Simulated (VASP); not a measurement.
# NaPr3 (Pm-3m) in VASP: notebook

Aim: see how the results for NaPr3 move with the level of theory and the settings. Levels: PBE, PBEsol. Tasks: single point, relaxation of cell and atoms.

All numbers are computed with VASP 6.6.1; they aren't measurements. Logs are shortened: lines on timing, memory, paths and dates and some standing lists are left out, and cuts for length are marked.

## 1. Starting point

Symmetry: Pm-3m, No. 221, cubic system. The conventional cell has a = 5.206 Å, b = 5.206 Å, c = 5.206 Å, α = 90.00°, β = 90.00°, γ = 90.00°. Pr (site symmetry 4/mmm) is surrounded by 8 Pr at 3.68 Å and 4 Na at 3.68 Å. Na (site symmetry m-3m) has 12 Pr at 3.68 Å as nearest neighbours.

The cell comes from a database or a generator and needn't be the stable form of this composition.

## 2. Single point, PBE, collinear spin, ferromagnetic start

run.py reads:

```python
from ase.calculators.vasp import Vasp
from ase.dft.bandgap import bandgap
from ase.io import read

atoms = read('POSCAR')
atoms.set_initial_magnetic_moments([2.0, 2.0, 2.0, 0.0])
calc = Vasp(
    directory='calc',
    xc='lda',
    pp='PBE',
    setups='minimal',
    prec='Accurate',
    encut=500,
    ediff=1e-06,
    ismear=0,
    sigma=0.05,
    lreal=False,
    lasph=True,
    nelm=150,
    algo='Normal',
    isif=2,
    lwave=False,
    lcharg=False,
    ispin=2,
    lorbit=11,
    lmaxmix=6,
    kpts=[5, 5, 5],
    gamma=True,
)
atoms.calc = calc

print('energy (eV):', atoms.get_potential_energy())
print('free energy (eV):', atoms.get_potential_energy(force_consistent=True))
print('forces (eV/A):')
print(atoms.get_forces())
print('stress (eV/A^3, Voigt):', atoms.get_stress())
print('Fermi level (eV):', calc.get_fermi_level())
print('moment (muB):', atoms.get_magnetic_moment())
print('site moments (muB):', atoms.get_magnetic_moments())
gap, top, bottom = bandgap(calc)
print('band gap (eV):', gap, 'from (spin, k, band)', top, 'to', bottom)
```

POSCAR reads:

```
NaPr3
1.0
    5.2056350000      0.0000000000      0.0000000000
    0.0000000000      5.2056350000      0.0000000000
    0.0000000000      0.0000000000      5.2056350000
Pr Na
3 1
Direct
    0.5000000000      0.5000000000      0.0000000000
    0.0000000000      0.5000000000      0.5000000000
    0.5000000000      0.0000000000      0.5000000000
    0.0000000000      0.0000000000      0.0000000000
```

Potentials or basis: VASP PAW PBE potentials, release 64 (Pr, Na).

Launch:

```
> python run.py
```

Standard output:

```text
<dir> UserWarning: XC is set to LDA, but PP is set to PBE.
 Please check that this is really what you intended!

  warnings.warn("XC is set to LDA, but PP is set to "
energy (eV): -17.01779237
free energy (eV): -17.0324828
forces (eV/A):
[[0. 0. 0.]
 [0. 0. 0.]
 [0. 0. 0.]
 [0. 0. 0.]]
stress (eV/A^3, Voigt): [-0.00072448 -0.00072448 -0.00072448  0.          0.         -0.        ]
Fermi level (eV): 4.58902841
moment (muB): 9.0671933
site moments (muB): [2.357e+00 2.357e+00 2.357e+00 2.000e-03]
band gap (eV): 0.0 from (spin, k, band) (None, None, None) to (None, None, None)
```

OUTCAR:

```text
ENCUT = 500.000000
   EDIFF = 1.00e-06
   PREC = Accurate
   ISIF = 2
   ISMEAR = 0
   ISPIN = 2
   LORBIT = 11
   NELM = 150
   LASPH = .TRUE.
   LREAL = .FALSE.

 ion  position               nearest neighbor table
   1  0.500  0.500  0.000-   4 3.68   4 3.68   4 3.68   4 3.68
   2  0.000  0.500  0.500-   4 3.68   4 3.68   4 3.68   4 3.68
   3  0.500  0.000  0.500-   4 3.68   4 3.68   4 3.68   4 3.68
   4  0.000  0.000  0.000-   1 3.68   2 3.68   3 3.68   2 3.68   3 3.68   1 3.68   2 3.68   2 3.68
                             1 3.68   3 3.68   3 3.68   1 3.68

  LATTYP: Found a simple cubic cell.
 ALAT       =     5.2056350000

  Lattice vectors:

 A1 = (   5.2056350000,   0.0000000000,   0.0000000000)
 A2 = (   0.0000000000,   5.2056350000,   0.0000000000)
 A3 = (   0.0000000000,   0.0000000000,   5.2056350000)

Analysis of symmetry for initial positions (statically):
=====================================================================
 Subroutine PRICEL returns:
 Original cell was already a primitive cell.

 Routine SETGRP: Setting up the symmetry group for a
 simple cubic supercell.

 Subroutine GETGRP returns: Found 48 space group operations
 (whereof 48 operations were pure point group operations)
 out of a pool of 48 trial point group operations.

The static configuration has the point symmetry O_h .

Analysis of symmetry for dynamics (positions and initial velocities):
=====================================================================
 Subroutine PRICEL returns:
 Original cell was already a primitive cell.

 Routine SETGRP: Setting up the symmetry group for a
 simple cubic supercell.

 Subroutine GETGRP returns: Found 48 space group operations
 (whereof 48 operations were pure point group operations)
 out of a pool of 48 trial point group operations.

The dynamic configuration has the point symmetry O_h .

Analysis of structural, dynamic, and magnetic symmetry:
=====================================================================
 Subroutine PRICEL returns:
 Original cell was already a primitive cell.

 Routine SETGRP: Setting up the symmetry group for a
 simple cubic supercell.

 Subroutine GETGRP returns: Found 48 space group operations
 (whereof 48 operations were pure point group operations)
 out of a pool of 48 trial point group operations.

The overall configuration has the point symmetry O_h .

 Subroutine INISYM returns: Found 48 space group operations
 (whereof 48 operations are pure point group operations),
 and found     1 'primitive' translations

----------------------------------------------------------------------------------------

                                     Primitive cell

  volume of cell :     141.0656

  direct lattice vectors                    reciprocal lattice vectors
     5.205635000  0.000000000  0.000000000     0.192099523  0.000000000  0.000000000
     0.000000000  5.205635000  0.000000000     0.000000000  0.192099523  0.000000000
     0.000000000  0.000000000  5.205635000     0.000000000  0.000000000  0.192099523

  length of vectors
     5.205635000  5.205635000  5.205635000     0.192099523  0.192099523  0.192099523

[... 68 lines left out ...]
   NELM   =    150;   NELMIN=  2; NELMDL= -5     # of ELM steps
   EDIFF  = 0.1E-05   stopping-criterion for ELM
   LREAL  =      F    real-space projection
   EDIFFG = 0.1E-04   stopping-criterion for IOM
   NSW    =      0    number of steps for IOM
   IBRION =     -1    ionic relax: 0-MD 1-quasi-New 2-CG
   NFREE  =      0    steps in history (QN), initial steepest desc. (CG)
   ISIF   =      2    stress and relaxation
   ISYM   =      2    0-nonsym 1-usesym 2-fastsym
   POTIM  = 0.5000    time-step for ionic-motion
   TEBEG  =    0.0;   TEEND  =   0.0 temperature during run
   PSTRESS=    0.0 pullay stress
   NELECT =      40.0000    total number of electrons
   NUPDOWN=      -1.0000    fix difference up-down
   EMIN   =  10.00;   EMAX   =-10.00  energy-range for DOS
   EFERMI =   0.00;   METHOD = LEGACY
   ISMEAR =     0;   SIGMA  =   0.05  broadening in eV -4-tet -1-fermi 0-gaus
   EFERMI_NEDOS =   21; number of points for ismear=-14 and -15
   IALGO  =     38    algorithm
   IMIX   =      4    mixing-type and parameters
     AMIX     =   0.40;   BMIX     =  1.00
     AMIX_MAG =   1.60;   BMIX_MAG =  1.00
  volume/ion in A,a.u.               =      35.27       237.99
  Fermi-wavevector in a.u.,A,eV,Ry     =   1.075526  2.032450 15.738638  1.156757
  Thomas-Fermi vector in A             =   2.211385
   LORBIT       =     11    0 simple, 1 ext, 2 COOP (PROOUT), +10 PAW based schemes
   GGA     = PE    functional components
   LHFCALC =     F    Hartree Fock is set to
   AEXX    =    0.0000 exact exchange contribution
   IVDW    =     0    specifies the selected vdW correction
   LEPSILON=     F    determine dielectric tensor
   LRPA    =     F    only Hartree local field effects (RPA)
 spin polarized calculation
 Gauss-broadening in eV      SIGMA  =   0.05
  energy-cutoff  :      500.00
  volume of cell :      141.07
 maximum number of plane-waves:      3695
 NGX is ok and might be reduce to    40
   NGX = 19   NGY = 19   NGZ = 19

 number of electron      39.9999986 magnetization       9.0671933

 Free energy of the ion-electron system (eV)
  ---------------------------------------------------
  ext. energy  EPLUGINS =         0.00000000
  ---------------------------------------------------
  free energy    TOTEN  =       -17.03248280 eV

  energy without entropy =      -17.00310194  energy(sigma->0) =      -17.01779237

 E-fermi :   4.5890     XC(G=0):  -9.0301

 val. band max:        4.5860603798   @ k =   0.2000   0.2000   0.0000
 cond. band min:       4.6017065278   @ k =   0.2000   0.2000   0.2000
 fundamental gap:      0.0156461481
 Fermi energy:         4.5890284140

 spin component 1

 k-point     1 :       0.0000    0.0000    0.0000
  band No.  band energies     occupation
      1     -31.5522      1.00000
      2     -31.3996      1.00000
      3     -31.3996      1.00000
      4     -13.9692      1.00000
      5     -13.9692      1.00000
      6     -13.9692      1.00000
[... 289 lines left out ...]
     26       4.7422      0.00001
     27       5.0390      0.00000
 Fermi energy:         4.5890284140

 spin component 2

 k-point     1 :       0.0000    0.0000    0.0000
  band No.  band energies     occupation
      1     -30.3880      1.00000
      2     -30.2291      1.00000
      3     -30.2290      1.00000
      4     -13.0290      1.00000
      5     -13.0290      1.00000
      6     -13.0290      1.00000
[... 289 lines left out ...]
     26       6.2562      0.00000
     27       6.2976      0.00000

------------------------ aborting loop because EDIFF is reached ----------------------------------------

  FORCE on cell =-STRESS in cart. coord.  units (eV):
  Direction    XX          YY          ZZ          XY          YZ          ZX
  --------------------------------------------------------------------------------------
  -------------------------------------------------------------------------------------
  Total        0.1021994      0.1021994      0.1021994      0.0000000      0.0000000     -0.0000000
  in kB        1.1607475      1.1607475      1.1607475      0.0000000      0.0000000     -0.0000000
  external PRESSURE =       1.1607475 kB  Pullay stress =       0.0000000 kB

 VOLUME and BASIS-vectors are now :
 -----------------------------------------------------------------------------
  energy-cutoff  :      500.00
  volume of cell :      141.07
      direct lattice vectors                 reciprocal lattice vectors
     5.205635000  0.000000000  0.000000000     0.192099523  0.000000000  0.000000000
     0.000000000  5.205635000  0.000000000     0.000000000  0.192099523  0.000000000
     0.000000000  0.000000000  5.205635000     0.000000000  0.000000000  0.192099523

 POSITION                                       TOTAL-FORCE (eV/Angst)
 -----------------------------------------------------------------------------------
      2.60282      2.60282      0.00000         0.000000      0.000000      0.000000
      0.00000      2.60282      2.60282         0.000000      0.000000      0.000000
      2.60282      0.00000      2.60282         0.000000      0.000000      0.000000
      0.00000      0.00000      0.00000         0.000000      0.000000      0.000000
 -----------------------------------------------------------------------------------
    total drift:                                0.000000     -0.000000     -0.000000

  FREE ENERGIE OF THE ION-ELECTRON SYSTEM (eV)
  ---------------------------------------------------
  free  energy   TOTEN  =       -17.0324828019 eV

  energy  without entropy=      -17.0031019450  energy(sigma->0) =      -17.01779237

 total charge

# of ion       s       p       d       f       tot
--------------------------------------------------
    1        1.997   5.293   0.518   2.222  10.030
    2        1.997   5.293   0.518   2.222  10.030
    3        1.997   5.293   0.518   2.222  10.030
    4        0.131   0.047   0.000   0.000   0.178
--------------------------------------------------
tot          6.123  15.925   1.555   6.665  30.268

 magnetization (x)

# of ion       s       p       d       f       tot
--------------------------------------------------
    1       -0.009  -0.028   0.199   2.196   2.357
    2       -0.009  -0.028   0.199   2.196   2.357
    3       -0.009  -0.028   0.199   2.196   2.357
    4       -0.005   0.007   0.000   0.000   0.002
--------------------------------------------------
tot         -0.033  -0.077   0.596   6.587   7.073
```

INCAR:

```text
ENCUT = 500.000000
SIGMA = 0.050000
EDIFF = 1.00e-06
ALGO = Normal
PREC = Accurate
ISIF = 2
ISMEAR = 0
ISPIN = 2
LMAXMIX = 6
LORBIT = 11
NELM = 150
LASPH = .TRUE.
LCHARG = .FALSE.
LWAVE = .FALSE.
LREAL = .FALSE.
MAGMOM = 3*2.0000 1*0.0000
```

Run time: 6 min. Hardware: 1 thread of Intel Xeon 6975P-C (Granite Rapids), shared host; peak memory 0.29 GiB.

What came out:

* Free energy: -17.0325 eV
* Pressure: 0.1 GPa
* Net moment: 9.07 μB per cell
* Site moments: Pr +2.36; Na +0.00 μB
* Valence electrons inside the program's atomic spheres: Pr 10.03; Na 0.18

Caveat: ASE's xc='lda' writes no GGA tag, so the PBE potentials set the functional and the run is PBE; the magnetic or orbital state may not be the lowest; the bands computed are all filled at some k points, so no gap is given; spin-orbit coupling is left out, which moves the levels of the heavy elements; without U or exact exchange the f levels are misplaced, which can close gaps and shift moments and volumes. The state reached can hang on the start; a lower one may exist.

## 3. Relaxation of cell and atoms, PBEsol, spin-orbit coupling, no magnetisation

INCAR reads:

```
SYSTEM = NaPr3
ALGO = Normal ; EDIFF = 1E-7
EDIFFG = -0.01 ; ENCUT = 600
GGA = PS ; GGA_COMPAT = .False.
IBRION = 2 ; ISIF = 3
ISMEAR = 0 ; LASPH = .True.
LCHARG = .False. ; LMAXMIX = 6
LORBIT = 11 ; LREAL = .False.
LSORBIT = .True. ; LWAVE = .False.
MAGMOM = 0 0 0 0 0 0 0 0 0 0 0 0 ; NELM = 150
NSW = 40 ; PREC = Accurate
SIGMA = 0.05
```

KPOINTS reads:

```
k-points
0
Gamma
  4 4 4
  0 0 0
```

POSCAR is that of step 2.

Potentials or basis: VASP PAW PBE potentials, release 64 (Pr_3, Na_pv), 4f in core.

Launch:

```
> cat potpaw_PBE.64/Pr_3/POTCAR potpaw_PBE.64/Na_pv/POTCAR > POTCAR
> mpirun -np 1 vasp_ncl > vasp.out
```

OUTCAR:

```text
SYSTEM = NaPr3
   EDIFF = 1E-7
   EDIFFG = -0.01
   ENCUT = 600
   GGA = PS
   IBRION = 2
   ISIF = 3
   ISMEAR = 0
   LASPH = .True.
   LORBIT = 11
   LREAL = .False.
   LSORBIT = .True.
   NELM = 150
   NSW = 40
   PREC = Accurate

 ion  position               nearest neighbor table
   1  0.500  0.500  0.000-   2 3.68   3 3.68   2 3.68   3 3.68   3 3.68   3 3.68   2 3.68   2 3.68

   2  0.000  0.500  0.500-   1 3.68   3 3.68   1 3.68   3 3.68   1 3.68   3 3.68   1 3.68   3 3.68

   3  0.500  0.000  0.500-   1 3.68   2 3.68   1 3.68   1 3.68   2 3.68   1 3.68   2 3.68   2 3.68

   4  0.000  0.000  0.000-

  LATTYP: Found a simple cubic cell.
 ALAT       =     5.2056350000

  Lattice vectors:

 A1 = (   5.2056350000,   0.0000000000,   0.0000000000)
 A2 = (   0.0000000000,   5.2056350000,   0.0000000000)
 A3 = (   0.0000000000,   0.0000000000,   5.2056350000)

Analysis of symmetry for initial positions (statically):
[... 844 lines left out ...]
     0.0000000    -0.0008990     0.0000000    -0.0008990     0.0000000
    -0.0002471    -0.0001404    -0.0008990     0.0000000    -0.0002078
    -0.0015179    -0.0002078     0.0000000    -0.0002078     0.0000000
 l=   3
     0.0000000     0.0000000     0.0000000     0.0000000     0.0000000     0.0000000     0.0000000
     0.0000000     0.0000000     0.0000000     0.0000000     0.0000000     0.0000000     0.0000000
     0.0000000     0.0000000     0.0000000     0.0000000     0.0000000     0.0000000     0.0000000
     0.0000000     0.0000000     0.0000000     0.0000000     0.0000000     0.0000000     0.0000000
[... 49 lines left out ...]
 l=   2
     0.0000000     0.0000000     0.0000000     0.0000000     0.0000000
     0.0000000     0.0000000     0.0000000     0.0000000     0.0000000
     0.0000000     0.0000000     0.0000000     0.0000000     0.0000000
     0.0000000     0.0000000     0.0000000     0.0000000     0.0000000
     0.0000000     0.0000000     0.0000000     0.0000000     0.0000000
 l=   3
     0.0000000     0.0000000     0.0000000     0.0000000     0.0000000     0.0000000     0.0000000
     0.0000000     0.0000000     0.0000000     0.0000000     0.0000000     0.0000000     0.0000000
     0.0000000     0.0000000     0.0000000     0.0000000     0.0000000     0.0000000     0.0000000
     0.0000000     0.0000000     0.0000000     0.0000000     0.0000000     0.0000000     0.0000000
     0.0000000     0.0000000     0.0000000     0.0000000     0.0000000     0.0000000     0.0000000
     0.0000000     0.0000000     0.0000000     0.0000000     0.0000000     0.0000000     0.0000000
     0.0000000     0.0000000     0.0000000     0.0000000     0.0000000     0.0000000     0.0000000

 total charge

# of ion       s       p       d       tot
------------------------------------------
    1        2.136   5.694   0.975   8.804
    2        2.136   5.694   0.975   8.804
    3        2.136   5.694   0.975   8.804
    4        0.136   5.989   0.000   6.126
--------------------------------------------------
tot          6.543  23.071   2.924  32.538

 magnetization (x)

# of ion       s       p       d       tot
------------------------------------------
    1       -0.000  -0.000  -0.000  -0.000
    2        0.000  -0.000   0.000   0.000
    3        0.000  -0.000  -0.000   0.000
    4        0.000   0.000   0.000   0.000
--------------------------------------------------
tot          0.000  -0.000  -0.000  -0.000

 magnetization (y)

# of ion       s       p       d       tot
------------------------------------------
    1        0.000   0.000   0.000   0.000
    2       -0.000   0.000   0.000   0.000
    3       -0.000   0.000   0.000  -0.000
    4        0.000  -0.000   0.000  -0.000
--------------------------------------------------
tot          0.000   0.000   0.000   0.000

 magnetization (z)

# of ion       s       p       d       tot
------------------------------------------
    1       -0.000   0.000   0.000  -0.000
    2        0.000  -0.000  -0.000   0.000
    3       -0.000   0.000   0.000   0.000
    4       -0.000   0.000   0.000   0.000
--------------------------------------------------
tot         -0.000   0.000  -0.000   0.000
```

OSZICAR:

```text
N       E                     dE             d eps       ncg     rms          rms(c)
DAV:   1     0.425707140413E+03    0.42571E+03   -0.20186E+04  1024   0.175E+03
DAV:   2     0.196817504454E+02   -0.40603E+03   -0.39637E+03  1040   0.448E+02
DAV:   3    -0.135240880641E+02   -0.33206E+02   -0.31736E+02  1416   0.121E+02
DAV:   4    -0.167850906021E+02   -0.32610E+01   -0.31489E+01  1472   0.299E+01
[... 34 lines left out ...]
DAV:   7    -0.167329528553E+02   -0.12558E-04   -0.67236E-05  1440   0.473E-02    0.106E-02
DAV:   8    -0.167329560910E+02   -0.32357E-05   -0.97250E-06  1128   0.239E-02    0.666E-03
DAV:   9    -0.167329551259E+02    0.96509E-06   -0.14442E-06  1272   0.840E-03    0.942E-04
DAV:  10    -0.167329548825E+02    0.24335E-06   -0.10321E-07   856   0.193E-03    0.320E-04
DAV:  11    -0.167329548725E+02    0.10069E-07   -0.11526E-08   696   0.883E-04
   3 F= -.16732955E+02 E0= -.16726793E+02  d E =-.426712E-01  mag=    -0.0000    -0.0000    -0.0000
```

CONTCAR:

```text
NaPr3
   1.00000000000000
     5.0910133421737100   -0.0000000000000000    0.0000000000000000
    -0.0000000000000000    5.0910133421737100   -0.0000000000000000
     0.0000000000000000    0.0000000000000000    5.0910133421737100
  Pr              Na
     3     1
Direct
     0.5000000000000000    0.5000000000000000    0.0000000000000000
     0.0000000000000000    0.5000000000000000    0.5000000000000000
     0.5000000000000000    0.0000000000000000    0.5000000000000000
     0.0000000000000000    0.0000000000000000    0.0000000000000000

  0.00000000E+00  0.00000000E+00  0.00000000E+00
  0.00000000E+00  0.00000000E+00  0.00000000E+00
  0.00000000E+00  0.00000000E+00  0.00000000E+00
  0.00000000E+00  0.00000000E+00  0.00000000E+00
```

It took 5.3 min on 1 thread of Intel Xeon 6975P-C (Granite Rapids), shared host; peak memory 0.62 GiB.

What came out:

```yaml
Free_energy: -16.7330 eV
Relaxed_volume: 32.99 Å³/atom
Relaxed_cell: a = 5.091 Å, b = 5.091 Å, c = 5.091 Å, α = 90.00°, β = 90.00°, γ = 90.00°
Space_group_after_relaxing_to_0.05_Å: Pm-3m (No. 221)
Energy_gained_by_relaxing: 10.7 meV/atom
Ionic_steps: 3
Pressure_after_relaxing: 0.0 GPa
Valence_electrons_inside_the_program's_atomic_spheres: Pr 8.80; Na 6.13
```

The path:
| step | energy change (eV) | largest force (eV/Å) | pressure (GPa) | volume (Å³) |
| --- | --- | --- | --- | --- |
| 1 | 0.0000 | 0.0000 | -1.42 | 141.07 |
| 2 | -0.0382 | 0.0000 | -0.50 | 134.78 |
| 3 | -0.0427 | 0.0000 | 0.00 | 131.95 |

Final structure:
```yaml
crystal:
  lattice:
    - [5.09101, 0.00000, 0.00000]
    - [0.00000, 5.09101, 0.00000]
    - [0.00000, 0.00000, 5.09101]
  atoms:
    - { symbol: Pr, position: [0.50000, 0.50000, 0.00000] }
    - { symbol: Pr, position: [0.00000, 0.50000, 0.50000] }
    - { symbol: Pr, position: [0.50000, 0.00000, 0.50000] }
    - { symbol: Na, position: [0.00000, 0.00000, 0.00000] }
```

Caveat: the PAW data sets were made with another functional, which shifts forces and pressure a little; the 4f electrons are frozen in the core as for a trivalent ion, so they carry no moment and show no levels.

Refining the calculation:

There is a warning in the output of one of the VASP runs behind these results (NaPr3, PBE, 5×5×5 mesh):

```
Your highest band is occupied at some k-points! Unless you are
performing a calculation for an insulator or semiconductor, without
unoccupied bands, you have included TOO FEW BANDS!! Please increase
the parameter NBANDS in file INCAR to ensure that the highest band
is unoccupied at all k-points. It is always recommended to include
a few unoccupied bands to accelerate the convergence of
molecular-dynamics runs (even for insulators or semiconductors),
since the presence of unoccupied bands improves wavefunction
prediction and helps to suppress 'band-crossings'.
```

With 27 bands the highest one wasn't always empty. A run without an empty band can't tell whether further states should be occupied, and if they should, its results are off.

So the calculation was run again with this line in the INCAR, all else as before:

```
NBANDS = 38
```

The warning no longer appears.

|  | first run | second run |
| --- | --- | --- |
| energy per atom, σ → 0 (eV) | -4.2544 | -4.2545 |
| pressure (GPa) | 0.12 | 0.69 |
| size of the cell's net moment (μB) | 9.07 | 9.07 |

With the change the pressure rises by 0.57 GPa. As far as this setting goes, the second run's values are the better ones. The other settings and the input cell are as before, and weren't tested.

Both runs used VASP 6.6.1, the later one in a build with local bug fixes that don't change this comparison. The second took 5.2 min on one core of an Intel Xeon Platinum 8259CL, on a shared host.
